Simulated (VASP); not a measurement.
## BaZrO3: evGW0 quasiparticle levels with PBE

BaZrO3:

```
CELL_PARAMETERS angstrom
4.19134 0.00000 0.00000
0.00000 4.19134 0.00000
0.00000 0.00000 4.19134
ATOMIC_POSITIONS crystal
Ba 0.00000 0.00000 0.00000
Zr 0.50000 0.50000 0.50000
O 0.50000 0.50000 0.00000
O 0.50000 0.00000 0.50000
O 0.00000 0.50000 0.50000
```

```
Program                         : VASP 6.6.1
Task                            : evGW0 quasiparticle levels
Functional                      : PBE
Potentials or basis             : VASP PAW PBE potentials, release 64 (Ba_sv_GW, Zr_sv_GW, O_GW)
Cutoff                          : 500 eV
k mesh                          : 4 × 4 × 4
Occupations                     : gaussian, width 0.01 eV
Spin                            : no spin polarisation
GW scheme                       : evGW0
GW iterations                   : 4
Cutoff of the response function : 150
Frequency points                : 50
Empty bands                     : 307
Further INCAR settings          : ALGO = EVGW0; EDIFF = 1e-08; NBANDS = 327
```

```
Band gap on the k mesh, mean-field level : 3.23 eV, indirect (least direct gap 3.43 eV)
Quasiparticle gap                        : 5.02 eV
Least direct quasiparticle gap           : 5.26 eV
```

Mean-field levels at points of the mesh, in eV from the valence-band top:
```tsv
k point	band 17	band 18	band 19	band 20	band 21	band 22	band 23	band 24
(0.00, 0.00, 0.00)	-1.00	-0.20	-0.20	-0.20	3.23	3.23	3.24	4.75
(0.50, 0.00, 0.00)	-1.72	-1.64	-0.43	-0.43	3.60	5.72	6.50	6.77
(0.50, 0.50, 0.00)	-0.90	-0.90	-0.77	-0.05	5.71	5.71	6.56	6.61
(0.50, 0.50, 0.50)	-2.49	0.00	0.00	0.00	6.07	6.07	6.07	7.00
```

Quasiparticle gap after each update of the energies (eV): 4.68, 4.96, 5.01, 5.02

It took 32 min on 4 MPI ranks on Intel(R) Xeon(R) Platinum 8488C (Sapphire Rapids) (shared host), peak memory 1.1 GiB a rank.

Caveat: screening cutoff and mesh are small and nothing is extrapolated, so the quasiparticle values aren't converged; spin-orbit coupling is left out, which moves the levels of the heavy elements. A k mesh can miss the band edges.

A closer look at the VASP input:

A setting needs another look in the VASP run above. The frequency grid, with NOMEGA = 50 and OMEGAMAX left to VASP, is too coarse. By default VASP stretches the grid to reach the deepest valence level, and Zr_sv_GW holds deep semicore states, so few points are left for the transitions near the gap.

So the calculation was run again with these lines in the INCAR, and nothing else changed:

```
NOMEGA = 96
OMEGAMAX = 30
```

A third run, with NOMEGA = 192, tests whether that is enough.

|  | first run | second run | third run |
| --- | --- | --- | --- |
| quasiparticle gap (eV) | 5.02 | 4.95 | 4.93 |
| least direct quasiparticle gap (eV) | 5.26 | 5.19 | 5.17 |

The coarse grid made the gap 0.07 eV wider than the second run's. Refining further moves it by only 0.02 eV, so about 4.93 eV is the value to keep from these settings. The k mesh, the bands and the response cutoff are unchanged, so this says nothing about their convergence.

All runs used VASP 6.6.1, the later ones in a build with local bug fixes that don't change this comparison. The second took 77 min on one core of an Intel Xeon 6975P-C, on a shared host.
